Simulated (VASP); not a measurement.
# Gap, carriers and strain in PbS, part 4 of 11

The runs below take PbS at its given cell and follow the band edges through several levels. The start is a computed cell from the Materials Project.

VASP 6.6.1, plane waves and PAW; the level of theory is named at each step.

So far, least gap on mesh and path (eV): step 3 (bands on a dense mesh, LDA) 0.305; step 5 (bands with spin-orbit coupling, LDA, spin-orbit coupling) 0.0590.

**7. Dielectric tensor, Born charges and zone-centre modes**

This step: LDA; plane waves and PAW (Pb_d, S) (VASP 6.6.1).

Perturbation theory gives the screening, the Born charges and the zone-centre modes; it wants a tight threshold.

Input file INCAR:

```
SYSTEM = PbS
PREC = Accurate
ENCUT = 400
EDIFF = 1E-08
NELM = 100
ISMEAR = 0
SIGMA = 0.02
LREAL = .FALSE.
ALGO = Normal
GGA = CA
NBANDS = 16
LORBIT = 11
LWAVE = .FALSE.
LCHARG = .FALSE.
KPAR = 4
IBRION = 8
LEPSILON = .TRUE.
```

Input file POSCAR:

```
PbS
1.0
    2.1126620170      1.2197459840      3.4519160000
   -2.1126620170      1.2197459840      3.4519160000
    0.0000000000     -2.4394919680      3.4519160000
Pb S
1 1
Direct
    0.0194340000      0.0194340000      0.0194340000
    0.5249640000      0.5249640000      0.5249640000
```

Input file KPOINTS:

```
Automatic mesh
0
Gamma
12 12 12
0 0 0
```

PAW data sets: Pb_d and S (LDA family, release 64).

Run with:

```bash
$ mpirun -np 4 vasp_std
```

What it wrote:

```text
[... set-up lines as in an earlier step ...]
 entering main loop
       N       E                     dE             d eps       ncg     rms          rms(c)
DAV:   1     0.139787200648E+03    0.13979E+03   -0.82039E+03  6048   0.110E+03
DAV:   2    -0.322042144238E+00   -0.14011E+03   -0.13582E+03  6704   0.298E+02
DAV:   3    -0.102071878420E+02   -0.98851E+01   -0.98276E+01  7888   0.838E+01
DAV:   4    -0.104210614052E+02   -0.21387E+00   -0.21380E+00  7568   0.147E+01
DAV:   5    -0.104304156633E+02   -0.93543E-02   -0.93539E-02  9008   0.273E+00    0.430E+00
DAV:   6    -0.997003706033E+01    0.46038E+00   -0.14631E+00  9472   0.829E+00    0.304E+00
DAV:   7    -0.996277637454E+01    0.72607E-02   -0.10342E-01  7688   0.168E+00    0.169E+00
DAV:   8    -0.995882168866E+01    0.39547E-02   -0.11714E-02  8256   0.109E+00    0.221E-01
DAV:   9    -0.995848530683E+01    0.33638E-03   -0.23328E-03  9408   0.370E-01    0.815E-02
DAV:  10    -0.995850928237E+01   -0.23976E-04   -0.14239E-04  7504   0.725E-02    0.515E-02
DAV:  11    -0.995850543109E+01    0.38513E-05   -0.16561E-05  8408   0.449E-02    0.956E-03
DAV:  12    -0.995850537416E+01    0.56926E-07   -0.71222E-07  8808   0.107E-02    0.312E-03
DAV:  13    -0.995850535288E+01    0.21281E-07   -0.16634E-07  7352   0.204E-03    0.111E-03
DAV:  14    -0.995850535579E+01   -0.29077E-08   -0.80570E-09  6376   0.888E-04
   1 F= -.99585054E+01 E0= -.99585054E+01  d E =-.229922E-13
 Linear response reoptimize wavefunctions to high precision
DAV:   1    -0.995850535553E+01    0.25875E-09   -0.40596E-09  6992   0.595E-04
DAV:   2    -0.995850535554E+01   -0.65938E-11   -0.18127E-10  5000   0.917E-05
 Linear response G [H, r] |phi>, progress :
  Direction:   1
       N       E                     dE             d eps       ncg     rms
RMM:   1    -0.720048709866E+02   -0.72005E+02    0.17913E+02  8748   0.120E+02
RMM:   2    -0.764744567186E+02   -0.44696E+01   -0.15004E+01 11254   0.281E+01
RMM:   3    -0.769918616458E+02   -0.51740E+00   -0.20797E+00 11361   0.112E+01
[... 13 lines left out ...]
RMM:  17    -0.770139149770E+02   -0.33058E-05    0.80958E-07 10076   0.287E-03
RMM:  18    -0.770139168759E+02   -0.18989E-05    0.48310E-05 10024   0.281E-03
RMM:  19    -0.770139191872E+02   -0.23113E-05   -0.40593E-05  9797   0.276E-03
 Linear response G [H, r] |phi>, progress :
  Direction:   2
       N       E                     dE             d eps       ncg     rms
RMM:   1    -0.714815492079E+02   -0.71482E+02    0.17521E+02  8880   0.118E+02
RMM:   2    -0.775975346808E+02   -0.61160E+01   -0.15592E+01 11420   0.278E+01
RMM:   3    -0.779752831697E+02   -0.37775E+00   -0.16255E+00 11360   0.112E+01
[... 3 lines left out ...]
RMM:   7    -0.780244396399E+02    0.97831E-04   -0.97563E-03 11072   0.313E-01
RMM:   8    -0.780240757329E+02    0.36391E-03   -0.43704E-03 11880   0.136E-01
RMM:   9    -0.780237374077E+02    0.33833E-03   -0.56756E-04 11903   0.545E-02
RMM:  10    -0.780238072203E+02   -0.69813E-04   -0.11950E-03 12086   0.270E-02
RMM:  11    -0.780237165999E+02    0.90620E-04   -0.25522E-04 11498   0.145E-02
RMM:  12    -0.780236952888E+02    0.21311E-04   -0.13034E-05 11215   0.850E-03
RMM:  13    -0.780236962438E+02   -0.95497E-06   -0.16469E-05 10978   0.532E-03
RMM:  14    -0.780236925699E+02    0.36739E-05    0.18529E-05 10872   0.399E-03
RMM:  15    -0.780237099327E+02   -0.17363E-04   -0.16114E-04 10712   0.349E-03
RMM:  16    -0.780236988255E+02    0.11107E-04    0.36821E-05 10426   0.324E-03
RMM:  17    -0.780236921762E+02    0.66492E-05    0.45945E-05 10146   0.313E-03
RMM:  18    -0.780236923210E+02   -0.14480E-06    0.18505E-05  9958   0.308E-03
RMM:  19    -0.780236941666E+02   -0.18456E-05    0.26174E-05  9817   0.305E-03
 Linear response G [H, r] |phi>, progress :
  Direction:   3
       N       E                     dE             d eps       ncg     rms
RMM:   1    -0.714951306327E+02   -0.71495E+02    0.17924E+02  8758   0.119E+02
RMM:   2    -0.771045715602E+02   -0.56094E+01   -0.16300E+01 11351   0.278E+01
RMM:   3    -0.774686607397E+02   -0.36409E+00   -0.17119E+00 11388   0.113E+01
RMM:   4    -0.775200503505E+02   -0.51390E-01   -0.59943E-01 11113   0.534E+00
RMM:   5    -0.775204295483E+02   -0.37920E-03   -0.84168E-02 10890   0.188E+00
RMM:   6    -0.775201832002E+02    0.24635E-03   -0.20824E-02 11292   0.775E-01
RMM:   7    -0.775195960438E+02    0.58716E-03   -0.28391E-03 11014   0.298E-01
RMM:   8    -0.775195084169E+02    0.87627E-04   -0.41522E-04 11745   0.139E-01
RMM:   9    -0.775195157489E+02   -0.73320E-05   -0.85368E-05 11728   0.579E-02
RMM:  10    -0.775195119471E+02    0.38018E-05    0.37365E-05 12036   0.287E-02
RMM:  11    -0.775195153093E+02   -0.33622E-05    0.19180E-05 11344   0.143E-02
RMM:  12    -0.775195199439E+02   -0.46346E-05   -0.19122E-05 11017   0.824E-03
RMM:  13    -0.775195195621E+02    0.38181E-06   -0.14262E-05 10685   0.517E-03
RMM:  14    -0.775195187737E+02    0.78845E-06    0.14328E-05 10629   0.388E-03
RMM:  15    -0.775195187239E+02    0.49753E-07    0.93232E-07 10407   0.328E-03
RMM:  16    -0.775195187772E+02   -0.53277E-07    0.14873E-05 10190   0.302E-03
RMM:  17    -0.775195187276E+02    0.49583E-07    0.13281E-05  9950   0.289E-03
RMM:  18    -0.775195185754E+02    0.15219E-06    0.48591E-05  9766   0.282E-03
RMM:  19    -0.775195186947E+02   -0.11925E-06    0.28280E-05  9539   0.279E-03
 Linear response to external field (no local field effect), progress :
  Direction:   1
[...]
RMM:  11    -0.303777207768E+01   -0.51495E-05    0.13157E-06 29676   0.191E-03    0.196E-04
RMM:  12    -0.303777013417E+01    0.19435E-05   -0.24164E-07 30207   0.860E-04    0.359E-05
RMM:  13    -0.303776980398E+01    0.33018E-06   -0.70282E-07 24625   0.378E-04    0.345E-05
RMM:  14    -0.303776939741E+01    0.40658E-06    0.70268E-08 19687   0.194E-04    0.826E-06
 change of polarisation eV/A/(eV/A) component  2 :    -0.323     5.849    -0.000
 dielectric tensor                  component  2 :    -1.094    20.832    -0.001
 Linear response to external field, progress :
  Direction:   3
       N       E                     dE             d eps       ncg     rms          rms(c)
RMM:   1    -0.228124114915E+01   -0.22812E+01   -0.14689E+01  9909   0.537E+00
RMM:   2    -0.285836411110E+01   -0.57712E+00   -0.57474E-02 11393   0.157E+00    0.242E+00
RMM:   3    -0.276895673736E+01    0.89407E-01   -0.75425E-02 10046   0.200E+00    0.130E+00
RMM:   4    -0.280870789617E+01   -0.39751E-01   -0.93521E-02 11140   0.186E+00    0.270E-01
RMM:   5    -0.282237127274E+01   -0.13663E-01   -0.45119E-03 11454   0.528E-01    0.863E-02
RMM:   6    -0.283164220350E+01   -0.92709E-02   -0.56956E-04 11405   0.201E-01    0.433E-02
RMM:   7    -0.283177283497E+01   -0.13063E-03   -0.87654E-05 11546   0.726E-02    0.151E-02
RMM:   8    -0.283228167317E+01   -0.50884E-03   -0.17799E-05 10704   0.318E-02    0.136E-03
RMM:   9    -0.283229096324E+01   -0.92901E-05   -0.53982E-06 11988   0.136E-02    0.988E-04
RMM:  10    -0.283228359185E+01    0.73714E-05    0.31941E-06 11739   0.488E-03    0.329E-04
RMM:  11    -0.283228724510E+01   -0.36532E-05    0.96021E-08 11704   0.184E-03    0.163E-04
RMM:  12    -0.283228601840E+01    0.12267E-05    0.34779E-07 11389   0.801E-04    0.741E-05
RMM:  13    -0.283228472795E+01    0.12904E-05    0.25951E-07  9556   0.358E-04    0.226E-05
RMM:  14    -0.283228502034E+01   -0.29239E-06    0.45194E-07  7092   0.185E-04    0.100E-05
RMM:  15    -0.283228480273E+01    0.21761E-06    0.32550E-07  6215   0.113E-04    0.317E-06
 change of polarisation eV/A/(eV/A) component  3 :     1.829    -0.861     5.444
 dielectric tensor                  component  3 :     6.202    -2.921    19.457
 Linear response DOF=           4
 Linear response progress:
  Degree of freedom:   1/  4
       N       E                     dE             d eps       ncg     rms          rms(c)
RMM:   1    -0.332311992815E+00   -0.33231E+00   -0.22803E-01 38576   0.507E+00
RMM:   2    -0.334294562094E+00   -0.19826E-02   -0.86053E-03 44667   0.926E-01    0.553E-02
RMM:   3    -0.334169267507E+00    0.12529E-03   -0.95411E-04 51090   0.245E-01    0.314E-02
RMM:   4    -0.333718270394E+00    0.45100E-03   -0.77994E-05 49875   0.828E-02    0.429E-03
RMM:   5    -0.333752049487E+00   -0.33779E-04   -0.13155E-05 51112   0.295E-02    0.288E-03
RMM:   6    -0.333768264379E+00   -0.16215E-04   -0.29967E-06 51821   0.135E-02    0.741E-04
RMM:   7    -0.333767009292E+00    0.12551E-05   -0.37645E-07 51835   0.392E-03    0.542E-04
RMM:   8    -0.333770125093E+00   -0.31158E-05   -0.44653E-08 51289   0.151E-03    0.980E-05
RMM:   9    -0.333768912715E+00    0.12124E-05   -0.29555E-08 51241   0.645E-04    0.269E-05
RMM:  10    -0.333768767662E+00    0.14505E-06   -0.19978E-09 52838   0.359E-04    0.209E-05
RMM:  11    -0.333768787236E+00   -0.19574E-07   -0.58292E-09 53674   0.228E-04    0.468E-06
RMM:  12    -0.333768767172E+00    0.20064E-07   -0.51790E-09 54362   0.172E-04    0.221E-06
RMM:  13    -0.333768748212E+00    0.18960E-07   -0.83825E-09 54875   0.143E-04    0.318E-07
RMM:  14    -0.333768747107E+00    0.11046E-08   -0.97089E-09 50741   0.126E-04    0.429E-07
 first order change of Fermi-energy   0.69676E-01
 force on displaced ion       1 direction 1 :   0.007  -0.000  -0.000
 Born effective charge ion    1 direction 1 :   4.318  -0.000   0.000
 Linear response progress:
  Degree of freedom:   2/  4
       N       E                     dE             d eps       ncg     rms          rms(c)
RMM:   1    -0.332242418206E+00   -0.33224E+00   -0.22692E-01  8418   0.508E+00
RMM:   2    -0.334298338028E+00   -0.20559E-02   -0.84867E-03  9735   0.914E-01    0.557E-02
RMM:   3    -0.334160929740E+00    0.13741E-03   -0.94061E-04 11118   0.242E-01    0.316E-02
RMM:   4    -0.333715964202E+00    0.44497E-03   -0.79806E-05 10724   0.855E-02    0.469E-03
RMM:   5    -0.333741060532E+00   -0.25096E-04   -0.13765E-05 11140   0.315E-02    0.311E-03
RMM:   6    -0.333753037970E+00   -0.11977E-04   -0.34386E-06 11194   0.153E-02    0.838E-04
RMM:   7    -0.333755762685E+00   -0.27247E-05   -0.29570E-07 11331   0.414E-03    0.523E-04
RMM:   8    -0.333758454019E+00   -0.26913E-05   -0.61482E-08 10250   0.162E-03    0.819E-05
RMM:   9    -0.333758505723E+00   -0.51704E-07   -0.34259E-08 11380   0.818E-04    0.242E-05
RMM:  10    -0.333758702218E+00   -0.19649E-06   -0.21038E-08 11236   0.397E-04    0.105E-05
RMM:  11    -0.333758521563E+00    0.18065E-06   -0.16069E-08 11381   0.250E-04    0.520E-06
RMM:  12    -0.333758514938E+00    0.66255E-08   -0.12450E-08 11555   0.186E-04    0.107E-06
 first order change of Fermi-energy   0.24405E+00
 force on displaced ion       1 direction 3 :   0.000   0.000  -0.071
 Born effective charge ion    1 direction 3 :   0.000   0.000   4.378
 Linear response progress:
  Degree of freedom:   3/  4
       N       E                     dE             d eps       ncg     rms          rms(c)
RMM:   2    -0.105495654911E+00    0.45045E-02   -0.27771E-03 49617   0.457E-01    0.125E-01
RMM:   3    -0.106038919831E+00   -0.54326E-03   -0.66983E-04 51911   0.195E-01    0.333E-02
RMM:   4    -0.106389850046E+00   -0.35093E-03   -0.99224E-05 49766   0.688E-02    0.140E-02
RMM:   5    -0.106479789673E+00   -0.89940E-04   -0.14293E-05 52270   0.270E-02    0.102E-02
RMM:   6    -0.106468360311E+00    0.11429E-04   -0.25034E-06 53543   0.107E-02    0.316E-03
RMM:   7    -0.106474382524E+00   -0.60222E-05   -0.19960E-07 52882   0.335E-03    0.131E-03
RMM:   8    -0.106474193342E+00    0.18918E-06   -0.32299E-08 53001   0.114E-03    0.344E-04
RMM:   9    -0.106473851543E+00    0.34180E-06   -0.10285E-08 54981   0.555E-04    0.101E-04
RMM:  10    -0.106474018332E+00   -0.16679E-06   -0.67521E-09 53773   0.233E-04    0.276E-05
RMM:  11    -0.106473933681E+00    0.84651E-07   -0.56424E-09 55766   0.120E-04    0.263E-06
RMM:  12    -0.106473951354E+00   -0.17674E-07    0.91110E-09 55581   0.711E-05    0.148E-06
RMM:  13    -0.106473951462E+00   -0.10736E-09    0.19868E-08 50681   0.514E-05    0.154E-06
 first order change of Fermi-energy  -0.72021E-01
 force on displaced ion       2 direction 1 :  -0.003  -0.001  -0.000
 Born effective charge ion    2 direction 1 :  -4.318  -0.000  -0.000
 Linear response progress:
  Degree of freedom:   4/  4
       N       E                     dE             d eps       ncg     rms          rms(c)
RMM:   1    -0.110370023138E+00   -0.11037E+00   -0.10710E-02 13190   0.162E+00
RMM:   2    -0.105481210492E+00    0.48888E-02   -0.25457E-03 10914   0.455E-01    0.126E-01
RMM:   3    -0.106022972351E+00   -0.54176E-03   -0.64350E-04 11302   0.191E-01    0.334E-02
RMM:   4    -0.106368624421E+00   -0.34565E-03   -0.90276E-05 10792   0.655E-02    0.142E-02
RMM:   5    -0.106461658183E+00   -0.93034E-04   -0.13684E-05 11372   0.267E-02    0.101E-02
RMM:   6    -0.106450697698E+00    0.10960E-04   -0.26032E-06 11575   0.110E-02    0.315E-03
RMM:   7    -0.106456805931E+00   -0.61082E-05   -0.24550E-07 11297   0.359E-03    0.123E-03
RMM:   8    -0.106456286423E+00    0.51951E-06   -0.30171E-08 11515   0.114E-03    0.356E-04
RMM:   9    -0.106456216968E+00    0.69456E-07   -0.95060E-09 12102   0.533E-04    0.318E-05
RMM:  10    -0.106456142560E+00    0.74408E-07   -0.55061E-09 11697   0.223E-04    0.132E-05
RMM:  11    -0.106456142101E+00    0.45891E-09   -0.98740E-09 11969   0.119E-04    0.153E-05
 first order change of Fermi-energy  -0.23413E+00
 force on displaced ion       2 direction 3 :   0.000  -0.000  -0.074
 Born effective charge ion    2 direction 3 :   0.000   0.000  -4.379
 Born effective charges drift removed
 Linear response finished
```

It took 9 min on 4 MPI ranks of AMD EPYC 9R45, shared host; peak memory 4.4 GiB.

Parts of OUTCAR (step 7):

```text
   k-points           NKPTS =    189   k-points in BZ     NKDIM =    189   number of bands    NBANDS=     16

   NELECT =      20.0000    total number of electrons

  Total       -1.2184856     -1.2184856     -1.2107661      0.0000000      0.0000000      0.0000000
  in kB      -36.5780103    -36.5780103    -36.3462777      0.0000000      0.0000000      0.0000000
  external PRESSURE =     -36.5007661 kB  Pullay stress =       0.0000000 kB

 POSITION                                       TOTAL-FORCE (eV/Angst)
 -----------------------------------------------------------------------------------
      0.00000      0.00000      0.20125         0.000000      0.000000      0.000299
      0.00000      0.00000      5.43639         0.000000      0.000000     -0.000299
 -----------------------------------------------------------------------------------
    total drift:                                0.000000     -0.000000      0.000425

 MACROSCOPIC STATIC DIELECTRIC TENSOR (including local field effects in DFT)
 ------------------------------------------------------
          20.832258     0.000000     0.000000
           0.000000    20.832258     0.000000
           0.000000    -0.000000    19.457380
 ------------------------------------------------------

 PIEZOELECTRIC TENSOR (including local field effects)  for field in x, y, z        (C/m^2)
          XX          YY          ZZ          XY          YZ          ZX
  --------------------------------------------------------------------------------
  x     0.00000     0.00000     0.00000    -0.13155     0.00000     0.06637
  y    -0.13155     0.13155    -0.00000     0.00000     0.06637     0.00000
  z     0.06880     0.06880    -0.16509     0.00000     0.00000     0.00000

 BORN EFFECTIVE CHARGES (including local field effects) (in |e|, cummulative output)
 ---------------------------------------------------------------------------------
 ion    1
    1     4.31861     0.00000     0.00000
    2     0.00000     4.31861     0.00000
    3    -0.00000     0.00000     4.37861
 ion    2
    1    -4.31861     0.00000     0.00000
    2     0.00000    -4.31861     0.00000
    3     0.00000     0.00000    -4.37861

 Eigenvectors and eigenvalues of the dynamical matrix
 ----------------------------------------------------

   1 f  =    0.806475 THz     5.067235 2PiTHz   26.901126 cm-1     3.335313 meV
             X         Y         Z           dx          dy          dz
      0.000000  0.000000  0.201254     0.000000    0.000000   -0.359997
      0.000000  0.000000  5.436395    -0.000000    0.000000    0.932954

   2 f  =    0.155564 THz     0.977435 2PiTHz    5.189045 cm-1     0.643359 meV
             X         Y         Z           dx          dy          dz
      0.000000  0.000000  0.201254     0.199472    0.000000   -0.000000
      0.000000  0.000000  5.436395     0.979904    0.000001    0.000000

   3 f  =    0.155564 THz     0.977435 2PiTHz    5.189045 cm-1     0.643359 meV
             X         Y         Z           dx          dy          dz
      0.000000  0.000000  0.201254    -0.000000    0.199472   -0.000000
      0.000000  0.000000  5.436395    -0.000001    0.979904   -0.000000

   4 f/i=    0.005270 THz     0.033110 2PiTHz    0.175773 cm-1     0.021793 meV
             X         Y         Z           dx          dy          dz
      0.000000  0.000000  0.201254    -0.000000    0.000000    0.932954
      0.000000  0.000000  5.436395     0.000000    0.000000    0.359997

   5 f/i=    0.100949 THz     0.634280 2PiTHz    3.367289 cm-1     0.417490 meV
             X         Y         Z           dx          dy          dz
      0.000000  0.000000  0.201254     0.000000   -0.979904    0.000000
      0.000000  0.000000  5.436395    -0.000000    0.199472    0.000000

   6 f/i=    0.100949 THz     0.634280 2PiTHz    3.367289 cm-1     0.417490 meV
             X         Y         Z           dx          dy          dz
      0.000000  0.000000  0.201254     0.979904    0.000000    0.000000
      0.000000  0.000000  5.436395    -0.199472   -0.000000    0.000000

 MACROSCOPIC STATIC DIELECTRIC TENSOR IONIC CONTRIBUTION
 ------------------------------------------------------
       11098.999292    -0.000000     0.000000
          -0.000000 11098.999288    -0.000000
           0.000000    -0.000000   892.010279
 ------------------------------------------------------

 ELASTIC MODULI CONTR FROM IONIC RELAXATION (kBar)
 Direction    XX          YY          ZZ          XY          YZ          ZX
 --------------------------------------------------------------------------------
 XX        -224.9943    126.0193   -128.3864      0.0000    513.5693     -0.0000
 YY         126.0193   -224.9943   -128.3864     -0.0000   -513.5693      0.0000
 ZZ        -128.3864   -128.3864   -333.0754     -0.0000      0.0000      0.0000
 XY           0.0000     -0.0000     -0.0000   -175.5068     -0.0000    481.2008
 YZ         513.5693   -513.5693      0.0000     -0.0000  -1502.8103      0.0000
 ZX          -0.0000      0.0000      0.0000    481.2008      0.0000  -1319.3460
 --------------------------------------------------------------------------------

 PIEZOELECTRIC TENSOR IONIC CONTR  for field in x, y, z        (C/m^2)
          XX          YY          ZZ          XY          YZ          ZX
  --------------------------------------------------------------------------------
  x    -0.00000     0.00000     0.00000    41.52993     0.00000  -113.86587
  y    41.52993   -41.52993     0.00000    -0.00000  -121.52519     0.00000
  z    -6.25180    -6.25180   -16.21917     0.00000     0.00000    -0.00000

[... 7 parts as in an earlier step ...]

[... 3 further parts left out ...]
```

Energies printed during the response cycles are not total energies of the cell. With a direct gap this small, the dielectric response converges slowly with the mesh, so tensor and charges are uncertain; a mesh that holds the point of the least gap tends to give too large a tensor.

Numbers from this step:

| Quantity | Value |
| --- | --- |
| bands | 16 |
| irreducible k-points | 189 |
| pressure of the cell | -3.650 GPa |
| largest force of the cell | 2.99e-4 eV/Å |
| Fermi energy | 5.359 eV |
| valence top at k | 0.5, 0, 0 |
| conduction bottom at k | 0.5, 0, 0 |
| least direct gap at k | 0.5, 0, 0 |
| gap on the k-mesh | 0.3049 eV |
| least direct gap on the k-mesh | 0.3049 eV |

**Going back: too coarse a k mesh for the dielectric tensor**

The dielectric tensor of the phonon run in step 7 comes from a 12×12×12 mesh. It converges far more slowly with the k mesh than the energy does, because the transitions with the least energy weigh most and often lie in a small part of the zone. VASP doesn't warn of that, so only denser meshes can show it.

The rerun has a denser mesh (without the modes, to save time). Changes to INCAR:

```diff
-KPAR = 4
+KPAR = 1
-IBRION = 8
```

KPOINTS:

```
Automatic mesh
0
Gamma
24 24 24
0 0 0
```

The runs of the test:

| run | k mesh | ε∞ xx | ε∞ zz | Born charge xx of the first Pb (e) | Born charge xx of the first S (e) | wall time |
| --- | --- | --- | --- | --- | --- | --- |
| first run | 12×12×12 | 20.832 | 19.457 | 4.319 | -4.319 | 9 min |
| the same again | 12×12×12 | 20.832 | 19.457 | 4.319 | -4.319 | 5.5 min |
| test | 18×18×18 | 19.089 | 18.574 | 4.445 | -4.445 | 6.9 min |
| rerun | 24×24×24 | 18.763 | 18.435 | 4.463 | -4.463 | 21 min |

The series hasn't fully settled: in its last step ε∞ xx goes from 19.089 to 18.763 (-1.7 %), so the rerun's values aren't final. The first run was on 4 MPI ranks of AMD EPYC 9R45 (Zen 5), shared host. The new runs used another build of VASP 6.6.1, on 16 MPI ranks of AMD EPYC (Zen 4) in a virtual machine, shared host.

ε∞ xx goes from 20.832 to 18.763 (-9.9 %), ε∞ zz goes from 19.457 to 18.435 (-5.3 %) and the Born charge xx of the first Pb goes from 4.319 to 4.463 e (+3.3 %). The new values replace the first ones. Whatever else rests on the first run is still printed as it gave it, and may be off too.

(Continued in part 5 of 11.)

[Lines on the potential files, build, host, timing and source positions are cut from VASP's logs without a mark.]

[Logs are printed without paths, hosts, clocks, repeated set-up lines and the standing remarks that a program may print on its own settings, such as how far it seeks lower states.]

[Hosts, paths, dates, database ids (printed as entryN), source tags and the programs' standing remarks are cut or masked in the printed files.]

[In band tables of VASP the shares of atoms and orbitals are scaled to a sum of 1 inside the atoms' spheres.]
